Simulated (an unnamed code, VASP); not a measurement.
Os2O in VASP and in the unnamed code

```
Os O
1.0
     2.74671    0.00000    0.00000
    -1.37336    2.37872    0.00000
     0.00000    0.00000   11.12903
Os O
4 2
Direct
  0.33333 0.66667 0.59195
  0.66667 0.33333 0.09195
  0.33333 0.66667 0.90805
  0.66667 0.33333 0.40805
  0.33333 0.66667 0.25000
  0.66667 0.33333 0.75000
```

Alike in both runs: task relaxation of cell and atoms; functional PBE; k mesh 18 × 18 × 4; occupations gaussian, width 0.1 eV; no spin polarisation.

|  | VASP | unnamed code |
| --- | --- | --- |
| version | VASP 6.6.1 | unnamed code |
| potentials or method | VASP PAW PBE potentials, release 64 (Os, O), cutoff 600 eV | scalar-relativistic, plane waves, PAW |
| valence electrons in the cell | 44 | 76 |

```csv
,VASP,unnamed code,unnamed code less VASP
"gap on the k mesh at the Fermi level, each at its own relaxed structure (eV)",none,none,-
relaxed volume (Å³/atom),12.11,12.10,-0.010
relaxed cell length with the largest relative difference (Å),2.748,2.747,-0.0016
```

A gap of «none» marks a metal or a gap that the smearing closes. VASP's potentials hold 44 valence electrons a cell and the unnamed code's 76, so a difference there can come from the potentials and not from the codes.

Spin-orbit coupling is off throughout. Noted on VASP's run: too few bands were computed for a metal, which may touch its energy and stress.

Cost of the runs:

|  | VASP | unnamed code |
| --- | --- | --- |
| wall time | not given | 78 s |
| run on | 1 core | 1 thread |
| processor | Intel Xeon 6975P-C (Granite Rapids) | Intel Xeon 6975P-C (Granite Rapids) |
| launch command | `mpirun -np 1 vasp_std > vasp.out` | `dft run input.yaml --threads 1 --pin off --max-ram 2560MiB --backend cpu --events-out ev --progress --plain --runs-dir out` |

Each run was timed once on a shared host, so it is rough. The unnamed code's time covers its whole relaxation, of 7 steps. The unnamed code was a development build.

Follow-up:

There is a warning in the output of the VASP run above:

```
Your highest band is occupied at some k-points! Unless you are
performing a calculation for an insulator or semiconductor, without
unoccupied bands, you have included TOO FEW BANDS!! Please increase
the parameter NBANDS in file INCAR to ensure that the highest band
is unoccupied at all k-points. It is always recommended to include
a few unoccupied bands to accelerate the convergence of
molecular-dynamics runs (even for insulators or semiconductors),
since the presence of unoccupied bands improves wavefunction
prediction and helps to suppress 'band-crossings'.
```

With 26 bands the highest one wasn't always empty. A run without an empty band can't tell whether further states should be occupied, and if they should, its results are off.

So the calculation was run again with this line in the INCAR, and nothing else changed:

```
NBANDS = 37
```

The warning no longer appears.

|  | first run | second run |
| --- | --- | --- |
| relaxed volume per atom (Å³) | 12.11 | 12.11 |
| relaxed length of the first cell vector (Å) | 2.748 | 2.748 |

Here the values hardly move, which could only be known by checking.

Both runs used VASP 6.6.1, the later one in a build with local bug fixes.
